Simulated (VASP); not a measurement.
# ZrO2 (Fm-3m) in VASP: further runs

The runs below take ZrO2 through G0W0 quasiparticle levels, with r2SCAN, PBE.

All numbers are computed with VASP 6.6.1; they aren't measurements. Logs are shortened: lines on timing, memory, paths and dates and some standing lists are left out, and cuts for length are marked.

### 1 The cell of the first run

It takes space group Fm-3m (No. 225, cubic). The conventional cell has a = 5.089 Å, b = 5.089 Å, c = 5.089 Å, α = 90.00°, β = 90.00°, γ = 90.00°. Within 2.9 Å of Zr (site symmetry m-3m) lie 8 O at 2.20 Å. Within 2.9 Å of O (site symmetry -43m) lie 4 Zr at 2.20 Å and 6 O at 2.54 Å.

### 2 G0W0 quasiparticle levels, r2SCAN

File POSCAR:

```
ZrO2
1.0
    0.0000000000      2.5447135873      2.5447135873
    2.5447135873      0.0000000000      2.5447135873
    2.5447135873      2.5447135873      0.0000000000
Zr O
1 2
Direct
    0.0000000000      0.0000000000      0.0000000000
    0.2500000000      0.2500000000      0.2500000000
    0.7500000000      0.7500000000      0.7500000000
```

File INCAR.step1:

```
SYSTEM = ZrO2
  PREC = Accurate
  ENCUT = 500
  EDIFF = 1E-8
  ISMEAR = 0
  SIGMA = 0.01
  LREAL = .FALSE.
  LASPH = .TRUE.
  NELM = 100
  ALGO = Normal
  LWAVE = .TRUE.
  LCHARG = .FALSE.
  METAGGA = R2SCAN
  LMIXTAU = .TRUE.
```

File INCAR.step2:

```
SYSTEM = ZrO2
  PREC = Accurate
  ENCUT = 500
  EDIFF = 1E-8
  ISMEAR = 0
  SIGMA = 0.01
  LREAL = .FALSE.
  LASPH = .TRUE.
  NELM = 1
  ALGO = Exact
  LWAVE = .TRUE.
  LCHARG = .FALSE.
  METAGGA = R2SCAN
  LMIXTAU = .TRUE.
  NBANDS = 135
  LOPTICS = .TRUE.
  ISTART = 1
```

File INCAR.step3:

```
SYSTEM = ZrO2
  PREC = Accurate
  ENCUT = 500
  EDIFF = 1E-8
  ISMEAR = 0
  SIGMA = 0.01
  LREAL = .FALSE.
  LASPH = .TRUE.
  ALGO = EVGW0
  LWAVE = .FALSE.
  LCHARG = .FALSE.
  METAGGA = R2SCAN
  LMIXTAU = .TRUE.
  NELMGW = 1
  NBANDS = 135
  ENCUTGW = 140.0
  NOMEGA = 48
  PRECFOCK = Fast
  ISTART = 1
  NBANDSGW = 20
```

File KPOINTS:

```
regular mesh
0
G
  4 4 4
  0 0 0
```

Potentials or basis: VASP PAW PBE potentials, release 64 (Zr_sv_GW, O_GW).

Run with:

```sh
cat potpaw_PBE.64/Zr_sv_GW/POTCAR potpaw_PBE.64/O_GW/POTCAR > POTCAR
cp INCAR.step1 INCAR
mpirun -np 1 vasp_std > vasp.out
cp INCAR.step2 INCAR
mpirun -np 1 vasp_std > vasp.out
cp INCAR.step3 INCAR
mpirun -np 1 vasp_std > vasp.out
```

OUTCAR:

```text
SYSTEM = ZrO2
   PREC = Accurate
   ENCUT = 500
   EDIFF = 1E-8
   ISMEAR = 0
   LREAL = .FALSE.
   LASPH = .TRUE.
   METAGGA = R2SCAN
   NELMGW = 1
   ENCUTGW = 140.0
   PRECFOCK = Fast
   ISTART = 1

 ion  position               nearest neighbor table
   1  0.000  0.000  0.000-   3 2.20   3 2.20   3 2.20   2 2.20   3 2.20   2 2.20   2 2.20   2 2.20

   2  0.250  0.250  0.250-   1 2.20   1 2.20   1 2.20   1 2.20
   3  0.750  0.750  0.750-   1 2.20   1 2.20   1 2.20   1 2.20

  LATTYP: Found a face centered cubic cell.
 ALAT       =     5.0894271746

  Lattice vectors:

 A1 = (   0.0000000000,   2.5447135873,   2.5447135873)
 A2 = (   2.5447135873,   0.0000000000,   2.5447135873)
 A3 = (   2.5447135873,   2.5447135873,   0.0000000000)

Analysis of symmetry for initial positions (statically):
=====================================================================
 Subroutine PRICEL returns:
 Original cell was already a primitive cell.

 Routine SETGRP: Setting up the symmetry group for a
 face centered cubic supercell.

 Subroutine GETGRP returns: Found 48 space group operations
 (whereof 48 operations were pure point group operations)
 out of a pool of 48 trial point group operations.

The static configuration has the point symmetry O_h .

Analysis of symmetry for dynamics (positions and initial velocities):
=====================================================================
 Subroutine PRICEL returns:
 Original cell was already a primitive cell.

 Routine SETGRP: Setting up the symmetry group for a
 face centered cubic supercell.

 Subroutine GETGRP returns: Found 48 space group operations
 (whereof 48 operations were pure point group operations)
 out of a pool of 48 trial point group operations.

The dynamic configuration has the point symmetry O_h .

 Subroutine INISYM returns: Found 48 space group operations
 (whereof 48 operations are pure point group operations),
 and found     1 'primitive' translations

----------------------------------------------------------------------------------------

                                     Primitive cell

  volume of cell :      32.9569

  direct lattice vectors                    reciprocal lattice vectors
     0.000000000  2.544713587  2.544713587    -0.196485767  0.196485767  0.196485767
     2.544713587  0.000000000  2.544713587     0.196485767 -0.196485767  0.196485767
     2.544713587  2.544713587  0.000000000     0.196485767  0.196485767 -0.196485767

  length of vectors
     3.598768468  3.598768468  3.598768468     0.340323331  0.340323331  0.340323331

  position of ions in fractional coordinates (direct lattice)
     0.000000000  0.000000000  0.000000000
     0.250000000  0.250000000  0.250000000
     0.750000000  0.750000000  0.750000000

  ion indices of the primitive-cell ions
   primitive index   ion index
                 1           1
                 2           2
                 3           3

----------------------------------------------------------------------------------------

 KPOINTS: regular mesh

Automatic generation of k-mesh.
 Grid dimensions read from file:
 generate k-points for:    4    4    4

 Generating k-lattice:

  Cartesian coordinates                     Fractional coordinates (reciprocal lattice)
    -0.049121442  0.049121442  0.049121442     0.250000000  0.000000000  0.000000000
     0.049121442 -0.049121442  0.049121442     0.000000000  0.250000000  0.000000000
     0.049121442  0.049121442 -0.049121442     0.000000000  0.000000000  0.250000000

  Length of vectors
     0.085080833  0.085080833  0.085080833

  Shift w.r.t. Gamma in fractional coordinates (k-lattice)
     0.000000000  0.000000000  0.000000000

 Subroutine IBZKPT returns following result:
 ===========================================

 Found      8 irreducible k-points:

 Following reciprocal coordinates:
            Coordinates               Weight
  0.000000  0.000000  0.000000      1.000000
  0.250000  0.000000  0.000000      8.000000
  0.500000  0.000000  0.000000      4.000000
  0.250000  0.250000  0.000000      6.000000
  0.500000  0.250000  0.000000     24.000000
 -0.250000  0.250000  0.000000     12.000000
  0.500000  0.500000  0.000000      3.000000
 -0.250000  0.500000  0.250000      6.000000
   k-points           NKPTS =      8   k-points in BZ     NKDIM =     64   number of bands    NBANDS=    135
   number of dos      NEDOS =    301   number of ions     NIONS =      3
   total plane-waves  NPLWV =  21952
   dimension x,y,z NGX =    28 NGY =   28 NGZ =   28
   dimension x,y,z NGXF=    56 NGYF=   56 NGZF=   56
   ions per type =               1   2
   NGX,Y,Z   is equivalent  to a cutoff of  12.93, 12.93, 12.93 a.u.
   NGXF,Y,Z  is equivalent  to a cutoff of  25.87, 25.87, 25.87 a.u.
 SYSTEM =  ZrO2
   PREC   = accura    normal or accurate (medium, high low for compatibility)
   ISTART =      1    job   : 0-new  1-cont  2-samecut
   ICHARG =      0    charge: 1-file 2-atom 10-const
   ISPIN  =      1    spin polarized calculation?
   LNONCOLLINEAR =      F non collinear calculations
   LSORBIT =      F    spin-orbit coupling
   LASPH  =      T    aspherical Exc in radial PAW
   ENCUT  =  500.0 eV  36.75 Ry    6.06 a.u.   6.56  6.56  6.56*2*pi/ulx,y,z
   NELM   =     60;   NELMIN=  2; NELMDL=  0     # of ELM steps
   EDIFF  = 0.1E-07   stopping-criterion for ELM
   LREAL  =      F    real-space projection
   EDIFFG = 0.1E-06   stopping-criterion for IOM
   NSW    =      0    number of steps for IOM
   IBRION =     -1    ionic relax: 0-MD 1-quasi-New 2-CG
   NFREE  =      0    steps in history (QN), initial steepest desc. (CG)
   ISIF   =      0    stress and relaxation
   ISYM   =      3    0-nonsym 1-usesym 2-fastsym
   POTIM  = 0.5000    time-step for ionic-motion
   TEBEG  =    0.0;   TEEND  =   0.0 temperature during run
   PSTRESS=    0.0 pullay stress
   NELECT =      24.0000    total number of electrons
   NUPDOWN=      -1.0000    fix difference up-down
   EMIN   =  10.00;   EMAX   =-10.00  energy-range for DOS
   EFERMI =   0.00;   METHOD = LEGACY
   ISMEAR =     0;   SIGMA  =   0.01  broadening in eV -4-tet -1-fermi 0-gaus
   EFERMI_NEDOS =   21; number of points for ismear=-14 and -15
   IALGO  =     38    algorithm
   IMIX   =      4    mixing-type and parameters
     AMIX     =   0.40;   BMIX     =  1.00
     AMIX_MAG =   1.60;   BMIX_MAG =  1.00
  volume/ion in A,a.u.               =      10.99        74.13
  Fermi-wavevector in a.u.,A,eV,Ry     =   1.472865  2.783312 29.515553  2.169332
  Thomas-Fermi vector in A             =   2.587828
   LORBIT       =      0    0 simple, 1 ext, 2 COOP (PROOUT), +10 PAW based schemes
   METAGGA = R2SCAN    functional components
   LHFCALC =     T    Hartree Fock is set to
   PRECFOCK=fast      Normal, Fast or Accurate (Low or Medium for compatibility)
   ENCUT4O =  -1.0   cutoff for four orbital integrals eV
   NKREDX  =     1    reduce k-point grid by
   NKREDY  =     1    reduce k-point grid by
   NKREDZ  =     1    reduce k-point grid by
   AEXX    =    1.0000 exact exchange contribution
   HFSCREEN=    0.0000 screening length (either q_TF or 0.3 A-1)
   HFSCREENC=   0.0000 screening length for correlation (either q_TF or 0.3 A-1)
   ENCUTFOCK=  -1.0 apply spherical cutoff to Coloumb kernel
   IVDW    =     0    specifies the selected vdW correction
   LEPSILON=     F    determine dielectric tensor
   LRPA    =     F    only Hartree local field effects (RPA)
   LRPAFORCE           =     F    calculate RPA forces
   ENCUTGW             = 140.0    cutoff for response function in eV
   ENCUTGWSOFT         = 112.0    soft cutoff for Coulomb kernel in GW response function in eV
   ENCUTLF             =  -1.0    cutoff for local field effects
   NELMGW              =     1    number of iterations in solving QP/BSE equation
   NELMHF              =     1    number of iterations in the inner HF iteration
   NKREDLFX            =     1    NKREDLFY  =   1   NKREDLFZ  =   1
 non-spin polarized calculation
 Gauss-broadening in eV      SIGMA  =   0.01
  energy-cutoff  :      500.00
  volume of cell :       32.96
 maximum number of plane-waves:       869
 NGX is ok and might be reduce to    28
  NGX = 16; NGY = 16; NGZ = 16
   NGX = 13   NGY = 13   NGZ = 13
 maximum number of plane-waves:       137
 NGX is ok and might be reduce to    14

 QP shifts <psi_nk| G(iteration)W_0 |psi_nk>: iteration 1
 for sc-GW calculations column KS-energies equals QP-energies in previous step
 and V_xc(KS)=  KS-energies - (<T + V_ion + V_H > + <T+V_H+V_ion>^1  + <V_x>^1)

 k-point   1 :       0.0000    0.0000    0.0000
  band No.  KS-energies  QP-energies   sigma(KS)   V_xc(KS)     V^pw_x(r,r')   Z            occupation Imag(sigma)

      1     -42.7842     -42.9601     -22.5237     -22.2544     -34.2463       0.6535       2.0000       1.4342
      2     -19.8699     -20.8216     -21.6019     -20.3388     -27.6360       0.7534       2.0000       0.5864
      3     -19.8699     -20.8216     -21.6019     -20.3388     -27.6360       0.7534       2.0000       0.5864
      4     -19.8699     -20.8216     -21.6019     -20.3388     -27.6360       0.7534       2.0000       0.5864
      5     -12.3898     -12.9968     -21.3819     -20.5009     -30.7962       0.6890       2.0000       1.2876
      6      -9.8628     -10.5397     -23.2165     -22.2844     -32.1288       0.7262       2.0000       1.1391
[... 12 lines left out ...]
     19      22.0465      22.2764      -9.4608      -9.7376      -4.2637       0.8306       0.0000      -0.4096
     20      22.0465      22.2764      -9.4608      -9.7376      -4.2637       0.8306       0.0000      -0.4096

 k-point   2 :       0.2500    0.0000    0.0000
  band No.  KS-energies  QP-energies   sigma(KS)   V_xc(KS)     V^pw_x(r,r')   Z            occupation Imag(sigma)

      1     -42.7579     -42.9312     -22.5319     -22.2677     -34.2482       0.6561       2.0000       1.4289
      2     -20.2564     -21.1506     -21.3240     -20.1155     -27.8041       0.7399       2.0000       0.7753
      3     -19.9053     -20.8639     -21.5870     -20.3140     -27.6455       0.7530       2.0000       0.6025
      4     -19.9053     -20.8639     -21.5870     -20.3140     -27.6455       0.7530       2.0000       0.6025
      5     -11.6922     -12.3492     -21.8611     -20.9278     -30.8888       0.7040       2.0000       1.2138
      6     -10.2825     -10.9614     -22.8697     -21.9308     -31.7571       0.7230       2.0000       1.1504
[... 12 lines left out ...]
     19      21.1013      21.4768     -10.9795     -11.4366      -5.6430       0.8213       0.0000      -0.4299
     20      23.9576      24.2069      -9.9573     -10.2573      -4.4212       0.8311       0.0000      -0.5543
[... 102 lines left out ...]
      3     -20.0455     -21.0188     -21.5143     -20.2063     -27.6695       0.7441       2.0000       0.6653
      4     -20.0455     -21.0188     -21.5143     -20.2063     -27.6695       0.7441       2.0000       0.6653
      5     -11.0643     -11.7111     -22.3315     -21.4116     -31.4610       0.7032       2.0000       1.2200
      6     -10.2378     -10.9402     -22.8963     -21.9385     -31.1890       0.7334       2.0000       1.0506
[... 12 lines left out ...]
     19      21.2063      21.5140     -10.9566     -11.3314      -5.6728       0.8211       0.0000      -0.3994
     20      24.3291      24.9839     -13.2264     -14.0352      -7.1825       0.8096       0.0000      -0.7097

 k-point   8 :      -0.2500    0.5000    0.2500
  band No.  KS-energies  QP-energies   sigma(KS)   V_xc(KS)     V^pw_x(r,r')   Z            occupation Imag(sigma)

      1     -42.7177     -42.8831     -22.5419     -22.2960     -34.2518       0.6727       2.0000       1.4210
      2     -20.3688     -21.2520     -21.2653     -20.0708     -27.8566       0.7393       2.0000       0.8240
      3     -20.3688     -21.2520     -21.2653     -20.0708     -27.8566       0.7393       2.0000       0.8240
      4     -20.0494     -21.0222     -21.5097     -20.1997     -27.6636       0.7426       2.0000       0.6648
      5     -10.6326     -11.3145     -22.6380     -21.6908     -31.3101       0.7200       2.0000       1.1252
      6     -10.6326     -11.3145     -22.6380     -21.6908     -31.3101       0.7200       2.0000       1.1252
[... 12 lines left out ...]
     19      23.7669      24.2181     -11.6897     -12.2439      -5.8759       0.8141       0.0000      -0.6395
     20      23.7669      24.2181     -11.6897     -12.2439      -5.8759       0.8141       0.0000      -0.6395
```

Wall time 10 min (1 thread of Intel Xeon 8259CL, shared host); peak memory 0.33 GiB.

Results:

```
Band gap on the k mesh, mean-field level : 3.88 eV, indirect (least direct gap 4.29 eV)
Quasiparticle gap                        : 4.86 eV
Least direct quasiparticle gap           : 5.28 eV
```

Mean-field levels at points of the mesh, in eV from the valence-band top:
| k point | band 10 | band 11 | band 12 | band 13 | band 14 | band 15 |
| --- | --- | --- | --- | --- | --- | --- |
| (0.00, 0.00, 0.00) | -0.55 | -0.55 | -0.55 | 3.88 | 3.88 | 7.20 |
| (0.50, 0.00, 0.00) | -2.49 | -1.68 | -1.68 | 4.50 | 4.50 | 6.63 |
| (0.50, 0.50, 0.00) | -1.52 | -1.52 | 0.00 | 4.29 | 5.26 | 6.39 |

Caveat: the k points lie up to 0.53 Å⁻¹ apart; screening cutoff and mesh are small and nothing is extrapolated, so the quasiparticle values aren't converged. A k mesh can miss the band edges.

(Part 1 of 2 ends here.)

Checking the settings:

There is a fault in the input of one of the VASP runs behind these results (ZrO2, GW on r2SCAN, 4×4×4 mesh). The frequency grid, with NOMEGA = 48 and OMEGAMAX left to VASP, is too coarse. By default VASP stretches the grid to reach the deepest valence level, and Zr_sv_GW holds deep semicore states, so few points are left for the transitions near the gap.

The run was repeated with these lines in the INCAR, all else as before:

```
NOMEGA = 96
OMEGAMAX = 30
```

A third run, with NOMEGA = 192, tests whether that is enough.

|  | first run | second run | third run |
| --- | --- | --- | --- |
| quasiparticle gap (eV) | 4.86 | 4.80 | 4.80 |
| least direct quasiparticle gap (eV) | 5.28 | 5.22 | 5.21 |

The coarse grid made the gap 0.06 eV too wide. Refining further doesn't move it, so about 4.80 eV is the value to keep from these settings. The k mesh, the bands and the response cutoff are unchanged, so this says nothing about their convergence.

All runs used VASP 6.6.1, the later ones in a build with local bug fixes that don't change this comparison. The second took 8.9 min on one core of an Intel Xeon Platinum 8375C, on a shared host.
